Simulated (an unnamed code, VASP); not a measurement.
## AgIr2 (Ir-Ag-Ir stack, (100) layers): VASP beside the unnamed code

One calculation is typed for both programs; each brings its own data sets. How far apart do they land? The cell is taken from a series of runs on this material, whose earlier steps may have relaxed, scaled, displaced or heated it; both programs get it as it stands.

Calculated with the unnamed code; plane waves, with VASP 6.6.1 beside it; PBE.

### 1. Set-up

The cell holds 3 atoms: 2 Ir and 1 Ag. Cell: a = 2.572 Å, b = 2.572 Å, c = 33.131 Å, α = 90.0°, β = 90.0°, γ = 90.0°. It derives from AgIr2. Vacuum lies along c.

### 2. The unnamed code: zone-centre phonons, PBE

The unnamed code runs on its PAW soft_1 files.

Second derivatives magnify differences that forces hide, and they need a tight electronic threshold.

input.yaml

```yaml
crystal:
  lattice:
    - [2.571670887, 0.0, 0.0]
    - [0.0, 2.571670887, 0.0]
    - [0.0, 0.0, 33.1313893308]
  atoms:
    - { symbol: Ir, position: [0.0, 0.0, 0.1567467503] }
    - { symbol: Ag, position: [0.5, 0.5, 0.2277296592] }
    - { symbol: Ir, position: [0.0, 0.0, 0.2987125681] }
  periodic: [true, true, false]
kpoints:
  mp_grid: { grid: [6, 6, 1] }
hamiltonian:
  xc: pbe
  pseudopotentials: { kind: paw, paw: { folder: soft_1 } }
scf:
  occupations: { method: methfessel_paxton, width: 0.2 }
output:
  eigenvalues: true
phonons:
  method: dfpt
  qmesh: [2, 2, 1]
  temperatures: { t_max: 1000, t_step: 50 }
  qpath:
    path: [[0.0, 0.0, 0.0], [0.0, 0.5, 0.0], [0.5, 0.5, 0.0], [0.0, 0.0, 0.0]]
    npoints: 10
```

The run is started by

```
$ dft run input.yaml --threads 8 --pin off --max-ram 20480MiB --backend cpu --events-out ev --progress --plain --runs-dir out
```

Numbers of over 12 decimals in the logs are rounded to 6 here.

Log:

```text
Warning: crystal.symmetry: narrowed to the stabiliser of the run's FFT grids — unitary ops 16 → 8. A phonons.method: dfpt run fills in the rows of the dynamical matrix that it does not solve by its symmetry operations, which is exact only for operations that map its FFT grids onto themselves: filled in by any other, the frequencies could depend on the order in which like atoms are typed, or, by more than the grids' own error, on where the crystal sits among the grids' points. Excluded: 8 operations. The run can therefore solve more perturbations, solve them on more k-points, or both, and cost more. [rest of the remark cut]
Engine: dft, aarch64-unknown-linux-gnu
Pseudopotentials: kind: paw
Pseudopotential: Ir, paw, valence charge 17, recommended cutoff 420 eV (normal), soft_1/Ir.paw
Pseudopotential: Ag, paw, valence charge 19, recommended cutoff 420 eV (normal), soft_1/Ag.paw
Functional definition: PBE
  parameter kappa = 0.804
  parameter beta = 0.066725
  exchange = pbe_x(kappa = kappa, mu = beta*pi^2/3)
  correlation = pbe_c(beta = beta)
Crystal: 3 atoms, lattice volume = 219.114 Å³
Basis set: ecut = 420 eV, 4331 PW (Γ), exchange–correlation on 36×36×450 points (8 copies of the dense FFT grid, shifted against one another)
Bands: 32, of which v1, the nominal top of the filled ones, is band 27 counted from 1 (26 counted from 0)
Symmetry: 16 space group operations
k-points: 10 of 36 (irreducible under 8 space group operations)
Non-local potential: Ir, projectors of the file, l = 0: 3, l = 1: 2, l = 2: 2, l = 3: 1
Non-local potential: Ag, projectors of the file, l = 0: 3, l = 1: 2, l = 2: 2, l = 3: 1
PAW form: soft (Blöchl's): semilocal exchange-correlation on the pseudo side does not see the compensation charge
PAW one-centre angular grid: Ir, 590 points (default); XC on 64 Gauss nodes
PAW one-centre angular grid: Ag, 590 points (default); XC on 64 Gauss nodes
Initial density: superposition of atomic densities (neutral atoms: chi_scale 0, normalization atom)
Initial wavefunctions: pseudopotential atomic-orbital guess
Functional: x = pbe(κ = 0.804, μ = 0.219515), c = pbe(β = 0.066725)
SCF iter   1: F=—  HF=-31461.756668 eV  |F-HF|=—  |Δ(HF+E_count)|=         —  Δρ=4.66e-2  dr2=1.05e1  ethr=3.10e-3  ⟨swp⟩=15.7  Hψ=2488  notcnv=0
preconditioner: auto → LDOS  [metal: Δε(μ)=0.060 eV  Ē_g=6.552 eV  σ=0.200 eV  W_gap=0.25  n_scr=22 (ndim 8)  ℏωp=13.5 eV  f_vac=0.731  D(μ)=3.50/eV (n_scr^D=16)  β→1.0]
SCF iter   2: F=—  HF=-31461.267486 eV  |F-HF|=—  |Δ(HF+E_count)|=   4.89e-1  S|Δr|=    0.00e0  Δρ=2.07e-2  dr2=5.40e0  ethr=3.10e-3  ⟨swp⟩=3.3  Hψ=815  notcnv=0  defer=3
SCF iter   3: F=—  HF=-31460.682900 eV  |F-HF|=—  |Δ(HF+E_count)|=   5.85e-1  S|Δr|=    0.00e0  Δρ=1.37e-2  dr2=6.74e-1  ethr=3.10e-3  ⟨swp⟩=4.8  Hψ=944  notcnv=0  defer=3
SCF iter   4: F=—  HF=-31460.556850 eV  |F-HF|=—  |Δ(HF+E_count)|=   1.26e-1  S|Δr|=    0.00e0  Δρ=5.70e-3  dr2=1.27e-1  ethr=1.27e-3  ⟨swp⟩=2.9  Hψ=638  notcnv=0  defer=3
SCF iter   5: F=—  HF=-31460.538609 eV  |F-HF|=—  |Δ(HF+E_count)|=   1.82e-2  S|Δr|=    0.00e0  Δρ=1.93e-3  dr2=1.64e-2  ethr=2.39e-4  ⟨swp⟩=3.1  Hψ=653  notcnv=0  defer=3
SCF iter   6: F=—  HF=-31460.536195 eV  |F-HF|=—  |Δ(HF+E_count)|=   2.41e-3  S|Δr|=    0.00e0  Δρ=2.59e-4  dr2=3.01e-4  ethr=3.09e-5  ⟨swp⟩=3.3  Hψ=679  notcnv=0  defer=3
SCF iter   7: F=—  HF=-31460.536258 eV  |F-HF|=—  |Δ(HF+E_count)|=   6.35e-5  S|Δr|=    0.00e0  Δρ=7.30e-5  dr2=3.82e-6  ethr=5.67e-7  ⟨swp⟩=4.2  Hψ=800  notcnv=0  defer=3
SCF iter   8: F=—  HF=-31460.536270 eV  |F-HF|=—  |Δ(HF+E_count)|=   1.20e-5  S|Δr|=    0.00e0  Δρ=3.97e-5  dr2=2.85e-6  ethr=7.20e-9  ⟨swp⟩=4.0  Hψ=856  notcnv=0  defer=3
SCF iter   9: F=—  HF=-31460.536270 eV  |F-HF|=—  |Δ(HF+E_count)|=   7.03e-7  S|Δr|=    0.00e0  Δρ=8.58e-6  dr2=1.51e-7  ethr=5.38e-9  ⟨swp⟩=3.2  Hψ=681  notcnv=0  defer=3
SCF iter  10: F=—  HF=-31460.536270 eV  |F-HF|=—  |Δ(HF+E_count)|=   1.71e-7  S|Δr|=    0.00e0  Δρ=2.09e-6  dr2=9.65e-9  ethr=2.85e-10  ⟨swp⟩=3.7  Hψ=756  notcnv=0  defer=3
SCF iter  11: F=—  HF=-31460.536270 eV  |F-HF|=—  |Δ(HF+E_count)|=   3.84e-8  S|Δr|=    0.00e0  Δρ=3.36e-7  dr2=3.42e-10  ethr=1.82e-11  ⟨swp⟩=4.2  Hψ=850  notcnv=0  defer=3
SCF iter  12: F=—  HF=-31460.536270 eV  |F-HF|=—  |Δ(HF+E_count)|=   4.19e-9  S|Δr|=    0.00e0  Δρ=7.09e-8  dr2=2.38e-11  ethr=1.00e-12  ⟨swp⟩=3.8  Hψ=661  notcnv=0  defer=3
SCF iter  13: F=-31460.536270 eV  HF=-31460.536270 eV  |F-HF|=2.69e-10  |Δ(HF+E_count)|=  2.58e-10  S|Δr|=    0.00e0  Δρ=1.84e-8  dr2=5.59e-13  ethr=1.00e-12  ⟨swp⟩=18.3  Hψ=2502  notcnv=0
SCF 1 converged in 13 iterations: F = -31460.536270 eV  dr2 = 5.59e-13
  greatest PAW one-centre occupation: 1.001 electrons in one spin orbital (limit 2), on the Ag atom at site 1 (counted from 0), in its partial waves of l = 0
phonons: the bands overlap, so this run is a metal and interpolates without the dipole-dipole term. If the crystal is really an insulator or semiconductor, its LO-TO splitting is missing
NSCF: frozen V_eff on 10 k-points
WARN: eigensolver did not converge (k=0): 1 band(s) unlocked after 2 eigensolves, warm-restarted (20 sweeps on the last) at ethr=1.93e-12 eV (storage-precision floor; scheduled 1.00e-12 eV) (lowest unlocked band 31, counted from 0; max residual 7.27e-4 eV among the unlocked bands, 7.27e-4 eV over every band; other slots of this pass that fall short are told together in one closing line; warning suppressed until the next SCF loop or pass starts)
WARN: eigensolver did not converge in 6 slots of this pass, the one above among them; of largest residual over every band (k=9): 1 band(s) unlocked (lowest unlocked band 31, counted from 0; max residual 1.96e-3 eV among the unlocked bands, 1.96e-3 eV over every band); of lowest unlocked band (k=0): band 31
NSCF: frozen V_eff on 16 k-points
DFPT response loops at q = (0, 0, 0) (fractional): preconditioner auto → none (partly filled bands, converged f_vac=0.736); β = 0.50; Broyden in place of MSR1
NSCF: frozen V_eff on 32 k-points
DFPT response loops at q = (0, -0.5, 0) (fractional): mixed as the last ones told, above
NSCF: frozen V_eff on 32 k-points
DFPT response loops at q = (-0.5, -0.5, 0) (fractional): mixed as the last ones told, above
SCF converged after 13 iterations
Stability not checked: this state was not tested for a lower state beside it, because cold or Methfessel-Paxton smearing, or corrected tetrahedra, fill the levels in a way that the test cannot read (fill_not_monotonic; see scf.lower_state_search)
Free energy (F): -31460.536270 eV
Harris-Foulkes:  -31460.536270 eV  (|F-HF|=2.69e-10)
Internal energy: -31460.550815 eV  (E = F + TS)
E sigma→0 (E₀):  -31460.539906 eV
Entropy (-TS):   0.014545 eV (4.848 meV/atom)
Fermi energy:    -5.733952 eV
Step filling:    the computed levels leave a gap of 0.1099 eV = 0.5 smearing widths at the electron count; against every level under it full and every level over it empty, smearing changes F+E_penalty+E_count by +5.622 meV and its σ→0 estimate by +1.985 meV
--- Per-component energies (eV) ---
  E_band       = -1868.064703
  E_kinetic    = 1546.943510
  E_local      = -237525.185543  (includes V_loc(G=0)·N_el)
  E_nonlocal   = 414.297139
  E_hartree    = 117734.219155
  E_xc         = -616.110002
  E_vxc        = -709.899248  (∫ρ·V_xc dr)
  E_paw        = -22486.653111  (= ΣΔE_a)
  E_vpaw       = -1062.659882  (= ΣTr[D̂ρ^β])
  E_aug_tail   = 0.001114  (compensation charges beyond the density's cutoff)
  E_ewald      = 109471.936923
  E_smearing   = 0.014545  (= −TS)
  E_closure    = 0.000000  (closes the sum)
  Σ components = -31460.536270   (vs F -31460.536270, Δ=0.00e0)
--- Band table (eV; the first three rows and the last of 10) ---
  k-point 0: bands = [... 23 lower, -6.5168, -5.4721, -5.4721, -5.2627, -5.2627, -5.1765, -4.1327, -4.1271, ... 1 higher]
  k-point 1: bands = [... 23 lower, -7.3283, -7.1703, -5.3402, -5.2064, -4.9114, -4.8886, -4.8712, -2.9535, ... 1 higher]
  k-point 2: bands = [... 23 lower, -6.8326, -6.5684, -6.2208, -6.1439, -5.0798, -5.0786, -3.7394, -0.3783, ... 1 higher]
  k-point 9: bands = [... 23 lower, -6.0282, -5.6182, -2.0699, -2.0698, -0.6433, -0.6433, 1.7940, 1.7940, ... 1 higher]
--- Phonons (Γ-DFPT): 6 representative perturbations + reference (Σ response iterations 31) ---
  ASR residual: 8.028e-5 → 0.000e0 eV/Å²; symmetrization residual: 3.011e-5 eV/Å²
  The last average, over the group as it would stand without the narrowing to the FFT grids, took up to 1.820e-5 eV/Å² of the zone centre's force constants
  ASR residual per site (eV/Å²): 2.58e-5 8.03e-5 2.84e-5
  Γ frequencies (cm⁻¹): 0.00 0.00 0.00 29.27 29.27 69.20 69.20 72.48 150.92
--- Phonons (arbitrary-q DFPT): 3 irreducible q on the 2×2×1 mesh ---
  q = [0.0000, 0.0000, 0.0000] (star 1, of the zone-centre solve; hermiticity 8.54e-6, symmetrization 2.74e-12, taken by the last average 2.58e-6): -0.00 0.00 0.00 29.27 29.27 69.20 69.20 72.48 150.92
  q = [0.0000, -0.5000, 0.0000] (star 2, 9 solved perturbations on 16 of 36 k-point pairs; hermiticity 3.13e-6, symmetrization 3.67e-10, taken by the last average 6.32e-7): -185.35 -177.73 -143.14 -106.09 -26.77 90.32 93.22 111.34 272.00
  q = [-0.5000, -0.5000, 0.0000] (star 1, 6 solved perturbations in 78 linear systems a pass and spin channel, the states on 16 of 36 k-point pairs; hermiticity 2.15e-6, symmetrization 2.71e-10, taken by the last average 6.91e-7): -207.46 -207.46 -167.14 -167.14 77.48 168.72 172.03 257.64 257.64
  sum rule: each row above includes the acoustic sum rule's correction from the zone centre's row sums; it moved no ω² by more than (0.45 cm⁻¹)²
  mesh force constants: q→R imaginary residual 5.30e-18; ASR residual 8.028e-5 → 0.000e0 eV/Å²; symmetrization residual 1.421e-14 eV/Å²
  interpolated dispersion: 31 rows × 9 modes
  density of states and harmonic sums: on the 24×24×1 q-mesh, interpolated from the force constants of a 2×2×1 supercell (no non-analytic term)
  largest difference from the sums on the solved wave vectors: F 9.05e-3 eV, S 2.91e-5 and C_V 2.08e-5 eV/K
  zero-point energy: 0.041523 eV/cell   skipped modes (ω ≤ 0): 365, of them read as no rigid motion or as one in doubt: 362 (4.003e0 modes/cell left out, lowest -207.46 cm⁻¹)   left out of the sums: 4.45e-1 of the cell's modes: C_V's classical limit lies that fraction below 3 k_B per atom; for a crystal, a wire or a layer, F and S can be off by more, and a phonons.interpolated_qmesh denser along its periods is the remedy for the sampling
```

The job ended after 48 s (8 threads of Arm Neoverse V1, shared host; peak memory 1.1 GiB).

(Continued in part 2 of 2.)

[Lines on the potential files, build, host, timing and source positions are cut from VASP's logs without a mark.]

[Logs are printed without paths, hosts, clocks, repeated set-up lines and the standing remarks that a program may print on its own settings, such as how far it seeks lower states.]

[Hosts, paths, dates, database ids (printed as entryN), source tags and the programs' standing remarks are cut or masked in the printed files.]

[VASP runs that did not converge can be left out without a line of their own.]
